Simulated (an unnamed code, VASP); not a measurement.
# GeS2 in two plane-wave programs

One calculation is typed for both programs; each brings its own data sets. How far apart do they land? Of the first pair: The structure shown is the start of the unnamed-code relaxation below; VASP solves that cell, so the two are compared at the walk's first step.

Method: plane waves, with VASP 6.6.1 beside it; PBE, in the unnamed code.

### 1. Starting point

The cell holds 3 atoms: 1 Ge and 2 S. Its edges and angles: a = 3.496 Å, b = 3.496 Å, c = 29.358 Å, α = 90.0°, β = 90.0°, γ = 120.0°. Vacuum lies along c. The height across the vacuum is the one that the program set for its solve, not the one typed.

### 2. The unnamed code: relaxation, PBE

The unnamed code runs on its default PAW (the set named soft_2) files.

The two programs are compared at the cell with which this relaxation starts, whose forces are those of its first step.

The input, input.yaml:

```yaml
crystal:
  lattice:
    - [3.49574092, 0.0, 0.0]
    - [-1.74787046, 3.02740044, 0.0]
    - [0.0, 0.0, 18.92206428]
  atoms:
    - { symbol: Ge, position: [0.0, 0.0, 0.49999125] }
    - { symbol: S, position: [0.66666667, 0.33333333, 0.57342993] }
    - { symbol: S, position: [0.33333333, 0.66666667, 0.42657007] }
  periodic: [true, true, false]
kpoints:
  mp_grid: { grid: [9, 9, 1] }
scf:
  occupations: { method: fermi_dirac, width: 0.05 }
hamiltonian:
  xc: pbe
  pseudopotentials: { kind: paw }
output:
  forces: true
  stress: true
relax:
  f_tol: 0.02
  max_steps: 50
  cell: {}
```

The run is started by

```sh
> dft run input.yaml --threads 4 --pin off --max-ram 8192MiB --backend cpu --events-out ev --progress --plain --runs-dir out
```

Numbers of over 12 decimals in the logs are rounded to 6 here.

Output:

```text
Warning: crystal.periodic: the lattice vector that does not repeat stood 0.000° off the slab's normal, 18.922 Å along it as the deck builds it. The run solves the slab on a vector along the normal, 29.358 Å long, with every atom where it was (on the deck's vector they left 16.14 Å outside them, and the widest stretch free of ions among them is 1.39 Å). A fractional position that the run reports is one of the run's ce [...]
Warning: the atoms were moved onto the symmetric positions of the space group found under crystal.symmetry.tolerance 1.0e-5 (fractional; no operation is sought that the atoms, as they stand in a round, miss by more than twice it, and no atom is moved by as much as it), and the run uses the moved positions. Before a round's move an operation carried an atom to 2.21e-4 Å from where it should land, the largest such dist [...]
[...]
SCF iter   2: F=—  HF=-6099.706212 eV  |F-HF|=—  |Δ(HF+E_count)|=   9.11e-4  Δρ=3.69e-4  dr2=4.06e-4  ethr=9.21e-6  ⟨swp⟩=2.2  Hψ=287  notcnv=0
SCF iter   3: F=—  HF=-6099.706199 eV  |F-HF|=—  |Δ(HF+E_count)|=   1.23e-5  Δρ=1.58e-4  dr2=3.09e-4  ethr=1.56e-6  ⟨swp⟩=2.8  Hψ=331  notcnv=0
SCF iter   4: F=—  HF=-6099.706129 eV  |F-HF|=—  |Δ(HF+E_count)|=   7.02e-5  Δρ=5.54e-5  dr2=7.49e-6  ethr=1.19e-6  ⟨swp⟩=2.7  Hψ=296  notcnv=0
SCF iter   5: F=—  HF=-6099.706077 eV  |F-HF|=—  |Δ(HF+E_count)|=   5.24e-5  Δρ=1.94e-5  dr2=5.94e-7  ethr=2.88e-8  ⟨swp⟩=3.6  Hψ=472  notcnv=0
SCF iter   6: F=-6099.706077 eV  HF=-6099.706077 eV  |F-HF|=8.71e-9  |Δ(HF+E_count)|=   2.25e-7  Δρ=2.97e-6  dr2=1.34e-8  ethr=1.15e-9  ⟨swp⟩=6.1  Hψ=906  notcnv=0
SCF 2 converged in 6 iterations: F = -6099.706077 eV  dr2 = 1.34e-8
relax step   2: F+E_penalty+E_count = -6099.70607712 eV  Δ(F+E_penalty+E_count) = -1.208e-2 eV  max|allowed force component| = 1.888e-1 eV/Å  Δτ_max = 0.0208 Å  P = -0.390 N/m  Ω = 302.625 Å³  energy of the carried Pulay correction = +1.831e-4 eV  fix = [c, alpha, beta]  reactions: c -0.000 N/m  (6 SCF iters, dr2 threshold 3.00e-7 eV, accepted)
[...]
relax step   3: F+E_penalty+E_count = -6099.69427993 eV  Δ(F+E_penalty+E_count) = +1.180e-2 eV  max|allowed force component| = 4.235e-1 eV/Å  Δτ_max = 0.0421 Å  P = +1.102 N/m  Ω = 299.084 Å³  energy of the carried Pulay correction = +2.650e-4 eV  fix = [c, alpha, beta]  (6 SCF iters, dr2 threshold 3.00e-7 eV, rejected (line search))
[...]
relax step   4: F+E_penalty+E_count = -6099.70908125 eV  Δ(F+E_penalty+E_count) = -3.004e-3 eV  max|allowed force component| = 6.654e-3 eV/Å  Δτ_max = 0.0136 Å  P = -0.034 N/m  Ω = 301.921 Å³  energy of the carried Pulay correction = +1.993e-4 eV  fix = [c, alpha, beta]  reactions: c -0.000 N/m  (9 SCF iters, accepted)
[...]
relax step   5: F+E_penalty+E_count = -6099.70888238 eV  Δ(F+E_penalty+E_count) = +1.989e-4 eV  max|allowed force component| = 6.607e-3 eV/Å  Δτ_max = 0.0000 Å  P = -0.034 N/m  Ω = 301.921 Å³  fix = [c, alpha, beta]  reactions: c -0.000 N/m  stress off target by 3.38e-2 N/m on what of the cell is left free  SCF on the basis re-selected at this cell (its energy is not comparable with the rows above)  (7 SCF iters)
basis re-selected at this cell: Δ(F+E_penalty+E_count) = +1.989e-4 eV, ΔP = +0.000 N/m vs the last step (what re-selecting the basis moved, of the pressure what is left beyond the Pulay correction that the steps carried, after the strain that the cell walked since its last selection, with what the two solves' SCF thresholds leave and, on support functions, any second-order correction that the steps lacked; it is no m [...]
SCF converged after 7 iterations
Free energy (F): -6099.708882 eV
Harris-Foulkes:  -6099.708882 eV  (|F-HF|=2.82e-11)
Internal energy: -6099.708838 eV  (E = F + TS)
E sigma→0 (E₀):  -6099.708860 eV
Entropy (-TS):   -0.000044 eV (-0.015 meV/atom)
Fermi energy:    -6.057531 eV
--- Per-component energies (eV) ---
  E_band       = -497.039420
  E_kinetic    = 323.736567
  E_local      = -38916.552241  (includes V_loc(G=0)·N_el)
  E_nonlocal   = 478.319249
  E_hartree    = 19091.408217
  E_xc         = -268.468639
  E_vxc        = -237.898935  (∫ρ·V_xc dr)
  E_paw        = -3223.295334  (= ΣΔE_a)
  E_vpaw       = -327.460716  (= ΣTr[D̂ρ^β])
  E_aug_tail   = 0.000324  (compensation charges beyond the density's cutoff)
  E_ewald      = 16415.143020
  E_smearing   = -0.000044  (= −TS)
  E_closure    = 0.000000  (closes the sum)
  Σ components = -6099.708882   (vs F -6099.708882, Δ=0.00e0)
--- Forces (eV/Å), atoms counted from 1 ---
  atom   1  Ge    -0.00000000     0.00000000     0.00000000
  atom   2  S     -0.00000000    -0.00000000    -0.00660713
  atom   3  S      0.00000000     0.00000000     0.00660713
  max |Σ_I F_I| component: 1.85e-17 eV/Å
--- 2D stress c σ (N/m, compression-positive) ---
       -0.033803      -0.000000      -0.000000
        0.000000      -0.033803       0.000000
       -0.000000       0.000000      -0.000000
  P = ½ c Tr σ = -0.0338 N/m
--- Relaxed structure (4 steps of the walk, 3 accepted, 1 SCFs on fresh bases) ---
  F+E_penalty+E_count = -6099.70888238 eV   max|allowed force component| = 6.607e-3 eV/Å   (the final SCF, on the basis selected at the relaxed cell)
  cell:  # Å, volume = 301.9210 Å³
    - [3.446035, 0.0, 0]
    - [-1.723018, 2.984354, 0]
    - [0, 0, 29.357783]
  atoms:
    - { symbol: Ge, position: [0, 0, 0.322265] }
    - { symbol: S, position: [0.666667, 0.333333, 0.369840] }
    - { symbol: S, position: [0.333333, 0.666667, 0.274690] }
```

Wall time 4.4 s (4 threads of Intel Xeon Platinum 8488C (Sapphire Rapids), shared host); peak memory 0.64 GiB.

Reading the cycles: dr2 is the Hartree energy of the density residual (eV), the measure of convergence; HF is the Harris–Foulkes estimate of the energy, which meets the free energy F at convergence.

### 3. VASP: single point, PBE, start cell, pair 1

The same cell, functional, mesh and smearing now go to VASP, with its own data sets.

Lines of VASP's logs that name or quote its potential files are left out.

The input, INCAR:

```
SYSTEM = GeS2
PREC = Accurate
ENCUT = 410
EDIFF = 1E-06
NELM = 120
ISMEAR = -1
SIGMA = 0.05
LREAL = .FALSE.
ALGO = Normal
GGA = PE
NBANDS = 19
LORBIT = 11
LWAVE = .FALSE.
LCHARG = .FALSE.
ISIF = 2
LDIPOL = .TRUE.
IDIPOL = 3
DIPOL = 0.5 0.5 0.322
LVHAR = .TRUE.
LASPH = .TRUE.
GGA_COMPAT = .FALSE.
EFERMI = MIDGAP
NELMDL = -8
KPAR = 2
```

The input, POSCAR:

```
GeS2
1.0
    3.4957410000      0.0000000000      0.0000000000
   -1.7478700000      3.0274000000      0.0000000000
    0.0000000000      0.0000000000     29.3577830000
Ge S
1 2
Direct
    0.0000000000      0.0000000000      0.3222646955
    0.6666664209      0.3333332232      0.3695927244
    0.3333332930      0.6666667768      0.2749366667
```

The input, KPOINTS:

```
Automatic mesh
0
Gamma
9 9 1
0 0 0
```

The projector-augmented-wave data sets are Ge_d and S (PBE family, release 64).

The run is started by

```sh
> mpirun -np 2 vasp_std
```

Output:

```text
[banner, memory and clock lines left out]
running    2 mpi-ranks, on    1 nodes
 distrk:  each k-point on    1 cores,    2 groups
 distr:  one band on    1 cores,    1 groups

 POSCAR found type information on POSCAR GeS
 POSCAR found :  2 types and       3 ions
 LDA part: xc-table for (Slater+PW92), standard interpolation
 POSCAR, INCAR and KPOINTS ok, starting setup
 FFT: planning ... GRIDC
 FFT: planning ... GRID_SOFT
 FFT: planning ... GRID
 WAVECAR not read
 entering main loop
       N       E                     dE             d eps       ncg     rms          rms(c)
DAV:   1     0.179887660730E+03    0.17989E+03   -0.10112E+04   512   0.108E+03
DAV:   2     0.109677744486E+02   -0.16892E+03   -0.16494E+03   618   0.229E+02
DAV:   3    -0.130795697357E+02   -0.24047E+02   -0.24000E+02   658   0.105E+02
DAV:   4    -0.136462272095E+02   -0.56666E+00   -0.56607E+00   647   0.221E+01
DAV:   5    -0.136673927978E+02   -0.21166E-01   -0.21165E-01   705   0.356E+00
DAV:   6    -0.136676889569E+02   -0.29616E-03   -0.29616E-03   736   0.351E-01
DAV:   7    -0.136677015943E+02   -0.12637E-04   -0.12637E-04   735   0.628E-02
DAV:   8    -0.136677023243E+02   -0.73006E-06   -0.72972E-06   744   0.141E-02    0.867E+00
DAV:   9    -0.133505760391E+02    0.31713E+00   -0.72591E-01   699   0.987E+00    0.614E+00
DAV:  10    -0.133405086329E+02    0.10067E-01   -0.36436E-01   597   0.330E+00    0.962E-01
DAV:  11    -0.133278423309E+02    0.12666E-01   -0.60277E-02   591   0.231E+00    0.587E-01
DAV:  12    -0.133280775497E+02   -0.23522E-03   -0.38305E-03   515   0.365E-01    0.137E-01
DAV:  13    -0.133281138792E+02   -0.36329E-04   -0.47562E-04   657   0.264E-01    0.774E-02
DAV:  14    -0.133281512513E+02   -0.37372E-04   -0.99387E-05   574   0.674E-02    0.205E-02
DAV:  15    -0.133281773839E+02   -0.26133E-04   -0.12059E-05   587   0.347E-02    0.210E-02
DAV:  16    -0.133282312370E+02   -0.53853E-04   -0.71101E-06   422   0.169E-02    0.611E-03
DAV:  17    -0.133282709854E+02   -0.39748E-04   -0.19192E-06   458   0.907E-03    0.287E-03
DAV:  18    -0.133283487320E+02   -0.77747E-04   -0.98203E-06   448   0.128E-02    0.394E-03
DAV:  19    -0.133283547295E+02   -0.59976E-05   -0.36388E-07   529   0.596E-03    0.349E-03
DAV:  20    -0.133283679248E+02   -0.13195E-04   -0.41567E-07   468   0.444E-03    0.108E-03
DAV:  21    -0.133283700354E+02   -0.21106E-05   -0.39163E-08   527   0.177E-03    0.109E-03
DAV:  22    -0.133283735350E+02   -0.34996E-05   -0.53682E-08   452   0.150E-03    0.348E-04
DAV:  23    -0.133283748137E+02   -0.12787E-05   -0.40805E-08   491   0.106E-03    0.295E-04
DAV:  24    -0.133283753355E+02   -0.52173E-06   -0.55004E-09   434   0.601E-04
   1 F= -.13328375E+02 E0= -.13328359E+02  d E =-.326836E-04
```

OUTCAR, selected parts (step 3):

```text
ion  position               nearest neighbor table
   1  0.000  0.000  0.322-   3 2.45   2 2.45   3 2.45   2 2.45   3 2.45   2 2.45
   2  0.667  0.333  0.370-   1 2.45   1 2.45   1 2.45
   3  0.333  0.667  0.275-   1 2.45   1 2.45   1 2.45

  LATTYP: Found a hexagonal cell.
 ALAT       =     3.4957410000
 C/A-ratio  =     8.3981573578

 Subroutine GETGRP returns: Found 12 space group operations
 (whereof  6 operations were pure point group operations)

The static configuration has the point symmetry C_3v.
 The point group associated with its full space group is D_3d.

 Found     12 irreducible k-points:

   k-points           NKPTS =     12   k-points in BZ     NKDIM =     12   number of bands    NBANDS=     19

   dimension x,y,z NGX =    24 NGY =   24 NGZ =  196
   dimension x,y,z NGXF=    48 NGYF=   48 NGZF=  392

   ENCUT  =  410.0 eV  30.13 Ry    5.49 a.u.   5.77  5.77 48.47*2*pi/ulx,y,z

   NELECT =      26.0000    total number of electrons

 k-points in reciprocal lattice and weights: Automatic mesh
   0.00000000  0.00000000  0.00000000       0.012
   0.11111111 -0.00000000  0.00000000       0.074
   0.22222222 -0.00000000  0.00000000       0.074
   0.33333333  0.00000000  0.00000000       0.074
   0.44444444 -0.00000000  0.00000000       0.074
   0.11111111  0.11111111  0.00000000       0.074
   0.22222222  0.11111111  0.00000000       0.148
   0.33333333  0.11111111  0.00000000       0.148
   0.44444444  0.11111111  0.00000000       0.074
   0.22222222  0.22222222  0.00000000       0.074
   0.33333333  0.22222222  0.00000000       0.148
   0.33333333  0.33333333  0.00000000       0.025

 dipolmoment           0.000000      0.000000      0.000002 electrons x Angstroem

 average (electrostatic) potential at core
       1 -83.5790       2 -95.1341       3 -95.1341

 E-fermi :  -4.0921

 k-point     1 :       0.0000    0.0000    0.0000
  band No.  band energies     occupation
    ...
      9      -5.4685      2.00000
     10      -5.0740      2.00000
     11      -5.0740      2.00000
     12      -4.7266      1.99999
     13      -4.7266      1.99999
     14      -2.4849      0.00000
     15      -0.6354      0.00000
     16       0.3103      0.00000
     17       0.3103      0.00000
     18       1.6036      0.00000
    ...

 k-point     2 :       0.1111   -0.0000    0.0000
  band No.  band energies     occupation
    ...
      9      -6.2894      2.00000
     10      -5.5862      2.00000
     11      -5.4048      2.00000
     12      -5.2787      2.00000
     13      -4.5336      1.99971
     14      -1.9714      0.00000
     15      -0.1202      0.00000
     16       0.5412      0.00000
     17       0.6281      0.00000
     18       1.8316      0.00000
    ...

 k-point     3 :       0.2222   -0.0000    0.0000
  band No.  band energies     occupation
    ...
      9      -7.8187      2.00000
     10      -6.3497      2.00000
     11      -6.2853      2.00000
     12      -5.2653      2.00000
     13      -4.5670      1.99985
     14      -2.3033      0.00000
     15       0.3585      0.00000
     16       1.2883      0.00000
     17       1.5769      0.00000
     18       2.1978      0.00000
    ...

  Total       -1.1380943     -1.1380940     -0.2725050     -0.0000002      0.0000000      0.0000000
  in kB       -5.8688976     -5.8688957     -1.4052475     -0.0000010      0.0000000      0.0000000
  external PRESSURE =      -4.3810136 kB  Pullay stress =       0.0000000 kB

  energy-cutoff  :      410.00
  volume of cell :      310.69
      direct lattice vectors                 reciprocal lattice vectors
     3.495741000  0.000000000  0.000000000     0.286062383  0.165158174  0.000000000
    -1.747870000  3.027400000  0.000000000     0.000000000  0.330316443  0.000000000
     0.000000000  0.000000000 29.357783000     0.000000000  0.000000000  0.034062518

 POSITION                                       TOTAL-FORCE (eV/Angst)
 -----------------------------------------------------------------------------------
      0.00000      0.00000      9.46098        -0.000000      0.000000      0.000000
      1.74787      1.00913     10.85042        -0.000000      0.000000     -0.072878
     -0.00000      2.01827      8.07153         0.000000     -0.000000      0.072878
 -----------------------------------------------------------------------------------
    total drift:                                0.000486     -0.000000      0.000021

  FREE ENERGIE OF THE ION-ELECTRON SYSTEM (eV)
  ---------------------------------------------------
  free  energy   TOTEN  =       -13.3283753355 eV

  energy  without entropy=      -13.3283426518  energy(sigma->0) =      -13.32835899

 vacuum level on the upper side and lower side of the slab         2.053         2.053

 total charge
# of ion       s       p       d       tot
------------------------------------------
    1        1.032   1.016  10.147  12.195
    2        1.368   2.310   0.000   3.678
    3        1.368   2.310   0.000   3.678
--------------------------------------------------
tot          3.768   5.636  10.147  19.552

[... 3 further parts left out ...]
```

The gap is read on the k-mesh alone, so it is an upper bound where the band edges lie off the mesh.

### 4. Side by side

Known differences besides the potentials themselves: the unnamed code cuts the interaction across the vacuum, VASP repeats the sheet with a dipole correction (LDIPOL); the unnamed code takes its cutoff from its data sets, VASP runs at 410 eV. Total energies have different zeros and are not compared.

Forces (eV/Å; atoms numbered as in POSCAR):

```tsv
atom	unnamed code x, y, z	VASP x, y, z
Ge1	0.000, 0.000, 0.000	0.000, 0.000, 0.000
S2	0.000, 0.000, -0.066	0.000, 0.000, -0.073
S3	0.000, 0.000, 0.066	0.000, 0.000, 0.073
```

The forces differ by 3.1 meV/Å r.m.s., which is 9.1 % of the r.m.s. force of 0.034 eV/Å (both taken over all components). Where the cell holds vacuum, a pressure given here is an average over it and none of the material.

### 5. The unnamed code: relaxation, PBE

This run makes the geometry at which the two programs are then compared.

The structure compared here is the end of the unnamed-code relaxation.

This is the run of step 2 again, met here at its other cell.

### 6. VASP: single point, PBE, relaxed cell, pair 2

The same cell, functional, mesh and smearing now go to VASP, with its own data sets.

INCAR is that of step 3.

The input, POSCAR:

```
GeS2
1.0
    3.4460353222      0.0000000000      0.0000000000
   -1.7230176611      2.9843541313      0.0000000000
    0.0000000000      0.0000000000     29.3577834221
Ge S
1 2
Direct
    0.0000000000      0.0000000000      0.3222646892
    0.6666666667      0.3333333333      0.3698398013
    0.3333333333      0.6666666667      0.2746895771
```

KPOINTS is that of step 3.

The run is started by

```sh
> mpirun -np 2 vasp_std
```

Output:

```text
[... set-up lines as in an earlier step ...]
 entering main loop
       N       E                     dE             d eps       ncg     rms          rms(c)
DAV:   1     0.177275151080E+03    0.17728E+03   -0.10309E+04   528   0.108E+03
DAV:   2     0.113417051723E+02   -0.16593E+03   -0.16069E+03   580   0.231E+02
DAV:   3    -0.130026032457E+02   -0.24344E+02   -0.24274E+02   635   0.107E+02
DAV:   4    -0.136612797564E+02   -0.65868E+00   -0.65774E+00   671   0.230E+01
[...]
DAV:  22    -0.133441063564E+02   -0.37428E-05   -0.71722E-08   477   0.142E-03    0.649E-04
DAV:  23    -0.133441080430E+02   -0.16866E-05   -0.30721E-08   470   0.101E-03    0.413E-04
DAV:  24    -0.133441088292E+02   -0.78619E-06   -0.97891E-09   453   0.688E-04
   1 F= -.13344109E+02 E0= -.13344087E+02  d E =-.441553E-04
```

From OUTCAR (step 6):

```text
  Total       -0.1237136     -0.1237136     -0.1120844      0.0000000      0.0000000      0.0000000
  in kB       -0.6565001     -0.6565001     -0.5947880      0.0000000      0.0000000      0.0000000
  external PRESSURE =      -0.6359294 kB  Pullay stress =       0.0000000 kB

 POSITION                                       TOTAL-FORCE (eV/Angst)
 -----------------------------------------------------------------------------------
      0.00000      0.00000      9.46098        -0.000000      0.000000      0.000000
      1.72302      0.99478     10.85768         0.000000      0.000000     -0.014871
     -0.00000      1.98957      8.06428        -0.000000     -0.000000      0.014871
 -----------------------------------------------------------------------------------
    total drift:                                0.000000      0.000000      0.000113

  FREE ENERGIE OF THE ION-ELECTRON SYSTEM (eV)
  ---------------------------------------------------
  free  energy   TOTEN  =       -13.3441088292 eV

  energy  without entropy=      -13.3440646739  energy(sigma->0) =      -13.34408675

[... 1 part as in an earlier step ...]

[... 2 further parts left out ...]
[key lines of the parts left out:]
E-fermi :  -3.9370
```

### 7. Differences

Compared:

```tsv
quantity	unnamed code	VASP	difference
gap on the k mesh (eV)	0.820	0.819	+0.001
```

The largest component of a force difference here is 8 meV/Å. A gap on the mesh is an upper bound, since the band edges may lie between its points. Where the cell holds vacuum, a pressure given here is an average over it and none of the material.

### 8. Outcome

```
r.m.s. force difference (single point, PBE, start cell, pair 1)           : 3.1 meV/Å
difference in gap on the k mesh (single point, PBE, relaxed cell, pair 2) : 7.4e-4 eV
```

The r.m.s. force difference is 3.1 meV/Å (single point, PBE, start cell, pair 1), within the 12 meV/Å picked in this series as the mark of a large difference. 1 further pair of this series is not shown here. How closely two codes agree says nothing of how well the functional describes the real material.

[Lines on the potential files, build, host, timing and source positions are cut from VASP's logs without a mark.]

[Logs are printed without paths, hosts, clocks, repeated set-up lines and the standing remarks that a program may print on its own settings, such as how far it seeks lower states.]

[Hosts, paths, dates, database ids (printed as entryN), source tags and the programs' standing remarks are cut or masked in the printed files.]

[VASP runs that did not converge can be left out without a line of their own.]
